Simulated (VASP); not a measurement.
The system is Ce3CoBr3.

```
Ce Co Br
1.0
     5.90653    0.00000    0.00000
     0.00000    5.90653    0.00000
     0.00000    0.00000    5.90653
Ce Co Br
3 1 3
Direct
  0.50000 0.50000 0.00000
  0.00000 0.50000 0.50000
  0.50000 0.00000 0.50000
  0.50000 0.50000 0.50000
  0.50000 0.00000 0.00000
  0.00000 0.50000 0.00000
  0.00000 0.00000 0.50000
```

| Property | Result |
| --- | --- |
| Program | VASP 6.6.1 |
| Task | relaxation of cell and atoms |
| Functional | PBEsol |
| Potentials or basis | VASP PAW PBE potentials, release 64 (Ce, Co, Br) |
| Cutoff | 600 eV |
| k mesh | 3 × 3 × 3 |
| Occupations | fermi-dirac, width 0.15 eV |
| Spin | no spin polarisation |

At the start: pressure -3.2 GPa; volume 29.44 Å³/atom.

Task: How do energy, volume and symmetry change on relaxing?

Result: Over 3 steps the energy falls by 20.5 meV/atom and the volume is 27.52 Å³/atom (-6.5 %); space group Pm-3m (No. 221, to 0.1 Å) before and after.

The path:
```tsv
step	energy change (eV)	largest force (eV/Å)	pressure (GPa)	volume (Å³)
1	0.0000	0.0000	-3.21	206.06
2	-0.1310	0.0000	1.13	188.95
3	-0.1438	0.0000	0.01	192.61
```

Final structure:
```
Ce Co Br
1.0
     5.77508    0.00000    0.00000
     0.00000    5.77508    0.00000
     0.00000    0.00000    5.77508
Ce Co Br
3 1 3
Direct
  0.50000 0.50000 0.00000
  0.00000 0.50000 0.50000
  0.50000 0.00000 0.50000
  0.50000 0.50000 0.50000
  0.50000 0.00000 0.00000
  0.00000 0.50000 0.00000
  0.00000 0.00000 0.50000
```

Caveat: the highest band isn't always empty, so the run may have too few bands; the PAW data sets were made with another functional, which shifts forces and pressure a little; the run has no spin polarisation; semilocal functionals describe open f shells poorly, which spoils levels, moments and volumes.

Timing: the PBEsol cell relaxation behind this (7 atoms in its input) needed 4.1 min on one MPI rank of Intel Xeon Platinum 8488C (Sapphire Rapids). The command was `mpirun -np 1 vasp_std > vasp.out`. The host was shared with other jobs.

Refining the calculation:

The output of the VASP run above holds a warning:

```
Your highest band is occupied at some k-points! Unless you are
performing a calculation for an insulator or semiconductor, without
unoccupied bands, you have included TOO FEW BANDS!! Please increase
the parameter NBANDS in file INCAR to ensure that the highest band
is unoccupied at all k-points. It is always recommended to include
a few unoccupied bands to accelerate the convergence of
molecular-dynamics runs (even for insulators or semiconductors),
since the presence of unoccupied bands improves wavefunction
prediction and helps to suppress 'band-crossings'.
```

With 39 bands the highest one wasn't always empty. A run without an empty band can't tell whether further states should be occupied, and if they should, its results are off.

So the calculation was run again with this line in the INCAR, and nothing else changed:

```
NBANDS = 55
```

The warning no longer appears.

|  | first run | second run |
| --- | --- | --- |
| energy per atom, σ → 0 (eV) | -5.6281 | -5.6215 |
| relaxed volume per atom (Å³) | 27.52 | 27.70 |
| relaxed length of the first cell vector (Å) | 5.775 | 5.788 |

With the change the energy per atom rises by 0.0066 eV. As far as this setting goes, the second run's values are the better ones. The other settings and the input cell are as before, and weren't tested.

Both runs used VASP 6.6.1, the later one in a build with local bug fixes that don't change this comparison. The second took 234 s on one core of an Intel Xeon Platinum 8259CL, on a shared host.
